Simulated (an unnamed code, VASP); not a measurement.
# MoS2 in two plane-wave programs

One calculation is typed for both programs; each brings its own data sets. How far apart do they land? The cell is taken from a series of runs on this material, whose earlier steps may have relaxed, scaled, displaced or heated it; both programs get it as it stands.

Method: plane waves, with VASP 6.6.1 beside it; G0W0 gap at PBE, in the unnamed code.

### Step 1. Set-up

Symmetry: P6_3/mmc, No. 194, hexagonal system. Conventional cell: a = 3.149 Å, b = 3.149 Å, c = 12.091 Å, α = 90.00°, β = 90.00°, γ = 120.00°. Mo has 6 S at 2.40 Å nearest. Nearest to S lie 3 Mo at 2.40 Å. Farther neighbours and most contacts between anions are not listed.

Coordinates:

```cif
data_structure
_symmetry_space_group_name_H-M 'P 1'
_symmetry_Int_Tables_number 1
_cell_length_a 3.1492
_cell_length_b 3.1492
_cell_length_c 12.0912
_cell_angle_alpha 90.000
_cell_angle_beta 90.000
_cell_angle_gamma 120.000
_cell_volume 103.85
loop_
_atom_site_label
_atom_site_type_symbol
_atom_site_fract_x
_atom_site_fract_y
_atom_site_fract_z
_atom_site_occupancy
Mo1 Mo 0.33333 0.66667 0.25000 1
Mo2 Mo 0.66667 0.33333 0.75000 1
S3 S 0.33333 0.66667 0.62050 1
S4 S 0.66667 0.33333 0.12050 1
S5 S 0.33333 0.66667 0.87950 1
S6 S 0.66667 0.33333 0.37950 1
```

### Step 2. VASP: G0W0 gap, PBE

Quasiparticle shifts depend on high empty states and on the cores, so they are the hardest test of two PAW sets.

Lines of VASP's logs that name or quote its potential files are left out.

The run reads the wave functions of an earlier VASP run, which isn't shown here.

File INCAR:

```
SYSTEM = MoS2
PREC = Accurate
ENCUT = 370
ISMEAR = 0
SIGMA = 0.01
LREAL = .FALSE.
GGA = PE
NBANDS = 408
LASPH = .TRUE.
ALGO = EVGW0
NELMGW = 1
ENCUTGW = 138
NOMEGA = 64
PRECFOCK = Fast
NBANDSGW = 40
LWAVE = .FALSE.
LCHARG = .FALSE.
```

File POSCAR:

```
MoS2
1.0
    3.1491610477      0.0000000000      0.0000000000
   -1.5745805239      2.7272534679      0.0000000000
    0.0000000000      0.0000000000     12.0912228302
Mo S
2 4
Direct
    0.3333333333      0.6666666667      0.2500000000
    0.6666666667      0.3333333333      0.7500000000
    0.3333333333      0.6666666667      0.6205030208
    0.6666666667      0.3333333333      0.1205030208
    0.3333333333      0.6666666667      0.8794969792
    0.6666666667      0.3333333333      0.3794969792
```

File KPOINTS:

```
Automatic mesh
0
Gamma
6 6 2
0 0 0
```

The projector-augmented-wave data sets are Mo_sv_GW and S_GW (PBE family, release 64).

Run with:

```console
$ mpirun -np 8 vasp_std
```

Numbers of over 12 decimals in the logs are rounded to 6 here.

Output:

```text
[banner, memory and clock lines left out]
running    8 mpi-ranks, on    1 nodes
 distrk:  each k-point on    8 cores,    1 groups
 distr:  one band on    1 cores,    8 groups

 POSCAR found type information on POSCAR MoS
 POSCAR found :  2 types and       6 ions
|                                                                             |
|           W    W    AA    RRRRR   N    N  II  N    N   GGGG   !!!           |
|           W    W   A  A   R    R  NN   N  II  NN   N  G    G  !!!           |
|           W    W  A    A  R    R  N N  N  II  N N  N  G       !!!           |
|           W WW W  AAAAAA  RRRRR   N  N N  II  N  N N  G  GGG   !            |
|           WW  WW  A    A  R   R   N   NN  II  N   NN  G    G                |
|           W    W  A    A  R    R  N    N  II  N    N   GGGG   !!!           |
|                                                                             |
|     For optimal performance we recommend to set                             |
|       NCORE = 2 up to number-of-cores-per-socket                            |
|     NCORE specifies how many cores store one orbital (NPAR=cpu/NCORE).      |
|     This setting can greatly improve the performance of VASP for DFT.       |
|     The default, NCORE=1 might be grossly inefficient on modern             |
|     multi-core architectures or massively parallel machines. Do your [...]  |
|     Unfortunately you need to use the default for GW and RPA                |
|     calculations (for HF NCORE is supported but not extensively tested      |
|     yet).                                                                   |
|                                                                             |

|                                                                             |
|           W    W    AA    RRRRR   N    N  II  N    N   GGGG   !!!           |
|           W    W   A  A   R    R  NN   N  II  NN   N  G    G  !!!           |
|           W    W  A    A  R    R  N N  N  II  N N  N  G       !!!           |
|           W WW W  AAAAAA  RRRRR   N  N N  II  N  N N  G  GGG   !            |
|           WW  WW  A    A  R   R   N   NN  II  N   NN  G    G                |
|           W    W  A    A  R    R  N    N  II  N    N   GGGG   !!!           |
|                                                                             |
|     The default for ENCUTGWSOFT is different in this version of VASP.       |
|     please manually set ENCUTGWSOFT =138 in the INCAR file.                 |
|                                                                             |

 LDA part: xc-table for (Slater+PW92), standard interpolation
 found WAVECAR, reading the header
 POSCAR, INCAR and KPOINTS ok, starting setup
 FFT: planning ... GRIDC
 FFT: planning ... GRID_SOFT
 FFT: planning ... GRID
 reading WAVECAR
 the WAVECAR file was read successfully
 initial charge from wavefunction

 The Fermi energy was updated, please check that it is located mid-gap
 values below the HOMO (VB) or above the LUMO (CB) will cause erroneous energies
 E-fermi :   8.3196

 calculate exact exchange contribution
 the WAVEDER file was read successfully
|                                                                             |
|           W    W    AA    RRRRR   N    N  II  N    N   GGGG   !!!           |
|           W    W   A  A   R    R  NN   N  II  NN   N  G    G  !!!           |
|           W    W  A    A  R    R  N N  N  II  N N  N  G       !!!           |
|           W WW W  AAAAAA  RRRRR   N  N N  II  N  N N  G  GGG   !            |
|           WW  WW  A    A  R   R   N   NN  II  N   NN  G    G                |
|           W    W  A    A  R    R  N    N  II  N    N   GGGG   !!!           |
|                                                                             |
|     Automatic setting of frequency mesh for GW failed. Frequency mesh       |
|     properly not suitable for determining QP energies. Consider             |
|     increasing number of kpoints.                                           |
|                                                                             |

energies w=
    0.000    0.000    0.691    0.000    1.381    0.000    2.067    0.000
    2.749    0.000    3.424    0.000    4.093    0.000    4.754    0.000
    5.407    0.000    6.050    0.000    6.685    0.000    7.311    0.000
    7.927    0.000    8.536    0.000    9.137    0.000    9.731    0.000
   10.319    0.000   10.902    0.000   11.481    0.000   12.056    0.000
   12.630    0.000   13.203    0.000   13.777    0.000   14.352    0.000
   14.931    0.000   15.516    0.000   16.107    0.000   16.707    0.000
   17.316    0.000   17.939    0.000   18.576    0.000   19.230    0.000
   19.905    0.000   20.603    0.000   21.327    0.000   22.081    0.000
   22.869    0.000   23.697    0.000   24.569    0.000   25.494    0.000
   26.476    0.000   27.528    0.000   28.657    0.000   29.875    0.000
   31.199    0.000   32.646    0.000   34.237    0.000   36.000    0.000
   37.967    0.000   40.180    0.000   42.691    0.000   45.573    0.000
   48.914    0.000   52.840    0.000   57.520    0.000   63.197    0.000
   70.227    0.000   79.157    0.000   90.867    0.000  106.874    0.000
  130.039    0.000  166.472    0.000  231.973    0.000  383.902    0.000
 responsefunction array rank=     400
 LDA part: xc-table for (Slater+PW92), standard interpolation

 allocating   8 responsefunctions rank=   400
 shmem allocating  64 responsefunctions rank=   400
 response function shared by NCSHMEM nodes    1
 Doing            8  frequencies on each core in blocks of           64
NQ=   1    0.0000    0.0000    0.0000,
|.........|.........|.........|.........|.........|.........|.........|.........
 performed       1887000 updates of chi_q(r,r)
 total number of BLAS operations       1755.53 Gflops
NQ=   2    0.1667    0.0000    0.0000,
|.........|.........|.........|.........|.........|.........|.........|.........
 performed       5275000 updates of chi_q(r,r)
 total number of BLAS operations       5446.70 Gflops
NQ=   3    0.3333   -0.0000    0.0000,
|.........|.........|.........|.........|.........|.........|.........|.........
 performed       8663000 updates of chi_q(r,r)
 total number of BLAS operations       9381.85 Gflops
NQ=   4    0.5000   -0.0000    0.0000,
|.........|.........|.........|.........|.........|.........|.........|.........
 performed      11202000 updates of chi_q(r,r)
 total number of BLAS operations      12409.41 Gflops
NQ=   5    0.1667    0.1667    0.0000,
|.........|.........|.........|.........|.........|.........|.........|.........
 performed      14590000 updates of chi_q(r,r)
 total number of BLAS operations      16385.99 Gflops
NQ=   6    0.3333    0.1667    0.0000,
|.........|.........|.........|.........|.........|.........|.........|.........
 performed      18370000 updates of chi_q(r,r)
 total number of BLAS operations      20915.35 Gflops
NQ=   7    0.3333    0.3333    0.0000,
|.........|.........|.........|.........|.........|.........|.........|.........
 performed      20583000 updates of chi_q(r,r)
 total number of BLAS operations      23734.56 Gflops
NQ=   8    0.0000    0.0000    0.5000,
|.........|.........|.........|.........|.........|.........|.........|.........
 performed      22470000 updates of chi_q(r,r)
 total number of BLAS operations      25562.91 Gflops
NQ=   9    0.1667    0.0000    0.5000,
|.........|.........|.........|.........|.........|.........|.........|.........
 performed      25858000 updates of chi_q(r,r)
 total number of BLAS operations      29354.79 Gflops
NQ=  10    0.3333   -0.0000    0.5000,
|.........|.........|.........|.........|.........|.........|.........|.........
 performed      29246000 updates of chi_q(r,r)
 total number of BLAS operations      33269.31 Gflops
NQ=  11    0.5000   -0.0000    0.5000,
|.........|.........|.........|.........|.........|.........|.........|.........
 performed      31785000 updates of chi_q(r,r)
 total number of BLAS operations      36203.48 Gflops
NQ=  12    0.1667    0.1667    0.5000,
|.........|.........|.........|.........|.........|.........|.........|.........
 performed      35173000 updates of chi_q(r,r)
 total number of BLAS operations      40242.60 Gflops
NQ=  13    0.3333    0.1667    0.5000,
|.........|.........|.........|.........|.........|.........|.........|.........
 performed      38953000 updates of chi_q(r,r)
 total number of BLAS operations      44748.58 Gflops
NQ=  14    0.3333    0.3333    0.5000,
|.........|.........|.........|.........|.........|.........|.........|.........
 performed      41166000 updates of chi_q(r,r)
 total number of BLAS operations      47359.81 Gflops
 resolving degeneracies of screened two electron integrals

 calculate QP shifts <psi_nk| G(iteration)W_0 |psi_nk>: iteration 1
 entering main loop
```

Hardware: 8 MPI ranks of Intel Xeon 6975P-C (Granite Rapids), shared host.

From OUTCAR (step 2):

```text
ion  position               nearest neighbor table
   1  0.333  0.667  0.250-   4 2.40   6 2.40   4 2.40   6 2.40   4 2.40   6 2.40
   2  0.667  0.333  0.750-   3 2.40   5 2.40   3 2.40   5 2.40   3 2.40   5 2.40
   3  0.333  0.667  0.621-   2 2.40   2 2.40   2 2.40
   4  0.667  0.333  0.121-   1 2.40   1 2.40   1 2.40
   5  0.333  0.667  0.879-   2 2.40   2 2.40   2 2.40
   6  0.667  0.333  0.379-   1 2.40   1 2.40   1 2.40

  LATTYP: Found a hexagonal cell.
 ALAT       =     3.1491610477
 C/A-ratio  =     3.8395060294

 Subroutine GETGRP returns: Found 24 space group operations
 (whereof 12 operations were pure point group operations)

The static configuration has the point symmetry D_3d.
 The point group associated with its full space group is D_6h.

 Found     14 irreducible k-points:

   k-points           NKPTS =     14   k-points in BZ     NKDIM =     72   number of bands    NBANDS=    408

   dimension x,y,z NGX =    20 NGY =   20 NGZ =   80
   dimension x,y,z NGXF=    40 NGYF=   40 NGZF=  160

   ENCUT  =  370.0 eV  27.19 Ry    5.21 a.u.   4.94  4.94 18.96*2*pi/ulx,y,z

   NELECT =      52.0000    total number of electrons

  energy-cutoff  :      370.00
  volume of cell :      103.85
      direct lattice vectors                 reciprocal lattice vectors
     3.149161048  0.000000000  0.000000000     0.317544890  0.183334628  0.000000000
    -1.574580524  2.727253468  0.000000000     0.000000000  0.366669256  0.000000000
     0.000000000  0.000000000 12.091222830     0.000000000  0.000000000  0.082704621

 k-points in reciprocal lattice and weights: Automatic mesh
   0.00000000  0.00000000  0.00000000       0.014
   0.16666667  0.00000000  0.00000000       0.083
   0.33333333 -0.00000000  0.00000000       0.083
   0.50000000 -0.00000000  0.00000000       0.042
   0.16666667  0.16666667  0.00000000       0.083
   0.33333333  0.16666667  0.00000000       0.167
   0.33333333  0.33333333  0.00000000       0.028
   0.00000000  0.00000000  0.50000000       0.014
   0.16666667  0.00000000  0.50000000       0.083
[...]
0.33333333  0.16666667  0.50000000       0.167
   0.33333333  0.33333333  0.50000000       0.028

 E-fermi :   8.3196

 QP shifts <psi_nk| G(iteration)W_0 |psi_nk>: iteration 1
 for sc-GW calculations column KS-energies equals QP-energies in previous step
 and V_xc(KS)=  KS-energies - (<T + V_ion + V_H > + <T+V_H+V_ion>^1  + <V_x>^1)
 k-point   1 :       0.0000    0.0000    0.0000
  band No.  KS-energies  QP-energies   sigma(KS)   V_xc(KS)     V^pw_x(r,r')   Z            occupation Imag(sigma)
    ...
     23       5.7626       5.6051     -16.3391     -16.1285     -17.7271       0.7479       2.0000       0.1813
     24       6.6421       6.5380     -15.4997     -15.3603     -16.5009       0.7467       2.0000       0.1657
     25       6.8173       6.3714     -14.4825     -13.8934     -16.2192       0.7568       2.0000       0.1814
     26       7.9270       7.8705     -16.3796     -16.3039     -16.8335       0.7469       2.0000       0.0995
     27      10.0061      10.4497     -15.0726     -15.6648     -10.9273       0.7491       0.0000      -0.2151
     28      10.0061      10.4497     -15.0726     -15.6648     -10.9273       0.7491       0.0000      -0.2151
     29      10.0412      10.4727     -14.9590     -15.5351     -10.7867       0.7489       0.0000      -0.2177
     30      10.0412      10.4727     -14.9590     -15.5351     -10.7867       0.7489       0.0000      -0.2177
    ...

 k-point   2 :       0.1667    0.0000    0.0000
  band No.  KS-energies  QP-energies   sigma(KS)   V_xc(KS)     V^pw_x(r,r')   Z            occupation Imag(sigma)
    ...
     23       5.7992       5.3980     -14.5375     -14.0036     -16.3800       0.7516       2.0000       0.2057
     24       6.6299       6.5436     -15.7866     -15.6707     -16.8348       0.7447       2.0000       0.1655
     25       6.7627       6.3339     -14.4542     -13.8854     -16.1881       0.7538       2.0000       0.1799
     26       7.0857       6.9883     -15.8736     -15.7433     -16.7225       0.7473       2.0000       0.1378
     27       9.3835       9.7438     -14.7931     -15.2743     -10.8590       0.7490       0.0000      -0.2014
     28       9.7239      10.1096     -15.1097     -15.6286     -11.1752       0.7433       0.0000      -0.2155
     29       9.7766      10.2656     -15.3082     -15.9572     -11.0017       0.7536       0.0000      -0.2125
     30       9.9821      10.3888     -15.4476     -15.9963     -11.3154       0.7411       0.0000      -0.2413
    ...

 k-point   3 :       0.3333   -0.0000    0.0000
  band No.  KS-energies  QP-energies   sigma(KS)   V_xc(KS)     V^pw_x(r,r')   Z            occupation Imag(sigma)
    ...
     23       5.8253       5.4043     -14.6198     -14.0537     -16.6968       0.7436       2.0000       0.2266
     24       5.9564       5.6680     -15.4076     -15.0223     -17.1680       0.7485       2.0000       0.2024
     25       6.0105       5.8489     -15.1083     -14.8927     -16.3920       0.7492       2.0000       0.1951
     26       6.3179       6.1878     -15.5496     -15.3754     -16.7605       0.7467       2.0000       0.1790
     27       9.2590       9.7046     -15.5474     -16.1444     -11.4346       0.7463       0.0000      -0.2091
     28       9.3806       9.8902     -16.3244     -17.0126     -12.1961       0.7405       0.0000      -0.2144
     29       9.5767      10.0844     -16.4200     -17.1076     -12.2186       0.7383       0.0000      -0.2265
     30      10.0450      10.5232     -16.1419     -16.7897     -11.7327       0.7380       0.0000      -0.2627
    ...

 k-point   4 :       0.5000   -0.0000    0.0000
  band No.  KS-energies  QP-energies   sigma(KS)   V_xc(KS)     V^pw_x(r,r')   Z            occupation Imag(sigma)
    ...
     23       6.1349       5.7425     -14.5803     -14.0579     -16.3933       0.7514       2.0000       0.1962
     24       6.3907       6.0238     -14.8349     -14.3476     -16.5294       0.7530       2.0000       0.1828
     25       6.4314       6.1315     -14.3610     -13.9658     -15.6175       0.7588       2.0000       0.1676
     26       6.5834       6.3833     -15.0784     -14.8128     -16.2223       0.7532       2.0000       0.1616
     27       9.5328      10.1572     -17.6038     -18.4556     -13.1442       0.7331       0.0000      -0.2398
     28       9.5887      10.2076     -17.5834     -18.4301     -13.0905       0.7310       0.0000      -0.2446
     29       9.9050      10.4504     -16.7662     -17.5098     -12.1624       0.7334       0.0000      -0.2707
     30      10.2192      10.7858     -17.2476     -18.0239     -12.4815       0.7299       0.0000      -0.3001
    ...

[... 4 further parts left out ...]
```

This run has no spin polarisation, so a moment on Mo, if there is one, isn't seen.

### Rerun on a finer frequency grid

The log of VASP's run of step 2 holds a warning that should have been acted on:

```text
 -----------------------------------------------------------------------------
|                                                                             |
|           W    W    AA    RRRRR   N    N  II  N    N   GGGG   !!!           |
|           W    W   A  A   R    R  NN   N  II  NN   N  G    G  !!!           |
|           W    W  A    A  R    R  N N  N  II  N N  N  G       !!!           |
|           W WW W  AAAAAA  RRRRR   N  N N  II  N  N N  G  GGG   !            |
|           WW  WW  A    A  R   R   N   NN  II  N   NN  G    G                |
|           W    W  A    A  R    R  N    N  II  N    N   GGGG   !!!           |
|                                                                             |
|     Automatic setting of frequency mesh for GW failed. Frequency mesh       |
|     properly not suitable for determining QP energies. Consider             |
|     increasing number of kpoints.                                           |
|                                                                             |
 -----------------------------------------------------------------------------
```

NOMEGA = 64 has to cover frequencies up to 384 eV, and near 10 eV its points are 0.59 eV apart. Its first step, 0.69 eV, is too large beside a starting gap of 0.79 eV. The warning suggests more k points, but the grid itself can be refined on the same mesh. A coarse grid also brings a wide broadening, because the default CSHIFT goes as OMEGAMAX/NOMEGA, and that shifts the quasiparticle levels.

The cure is more frequencies, with the end of the grid's dense part (OMEGAMAX) set by hand. CSHIFT is fixed as well, or the broadening would change with every grid. After a fresh ground state and empty bands, the GW step runs with these changes:

```diff
-NOMEGA = 64
+NOMEGA = 384
+MAXMEM = 1400
+OMEGAMAX = 30
+CSHIFT = 0.2
```

MAXMEM only caps each rank's memory. Started by `mpirun -np 12 vasp_std`, it gives these band edges in OUTCAR:

```text
 k-point   1 :       0.0000    0.0000    0.0000
  band No.  KS-energies  QP-energies   sigma(KS)   V_xc(KS)     V^pw_x(r,r')   Z            occupation Imag(sigma)
    ...
     26       7.9270       7.8881     -16.3564     -16.3039     -16.8335       0.7410       2.0000       0.0165
    ...
 k-point   5 :       0.1667    0.1667    0.0000
  band No.  KS-energies  QP-energies   sigma(KS)   V_xc(KS)     V^pw_x(r,r')   Z            occupation Imag(sigma)
    ...
     27       8.7122       9.0143     -14.6651     -15.0680     -10.8927       0.7498       0.0000      -0.0361
```

One finer run alone wouldn't show convergence, so it is part of a series:

| run | NOMEGA | OMEGAMAX (eV) | CSHIFT (eV) | spacing near 10 eV (eV) | grid warning | gap (eV) |
| --- | --- | --- | --- | --- | --- | --- |
| first run | 64 | default | default | 0.59 | yes | 1.200 |
| the same again | 64 | default | default | 0.59 | yes | 1.200 |
| test | 192 | 30 | 0.4 | 0.31 | no | 1.138 |
| test | 192 | 30 | 0.2 | 0.31 | no | 1.127 |
| rerun | 384 | 30 | 0.2 | 0.15 | no | 1.126 |

Doubling the grid from 192 to 384 points moves the gap by 1 meV, and the warning is gone. Halving the broadening from 0.4 to 0.2 eV moves it by 11 meV. That leaves about 0.02 eV of doubt from the frequency integration. The first run was on 8 MPI ranks of Intel Xeon 6975P-C (Granite Rapids), shared host. The new runs used another build of VASP 6.6.1, on 12 MPI ranks of AMD EPYC (Zen 4) in a virtual machine, shared host.

The quasiparticle gap on this mesh is 1.13 eV, not 1.20 eV: the first grid put it 0.07 eV (7 %) too high. The smallest direct gap goes from 2.20 to 2.13 eV. Any other number that rests on VASP's first quasiparticle levels is still that of the coarse grid. The reruns keep the bands, response cutoff and k mesh of the first, so they say nothing about convergence in those.

(Continued in part 2 of 2.)

[Lines on the potential files, build, host, timing and source positions are cut from VASP's logs without a mark.]

[Logs are printed without paths, hosts, clocks, repeated set-up lines and the standing remarks that a program may print on its own settings, such as how far it seeks lower states.]

[Hosts, paths, dates, database ids (printed as entryN), source tags and the programs' standing remarks are cut or masked in the printed files.]
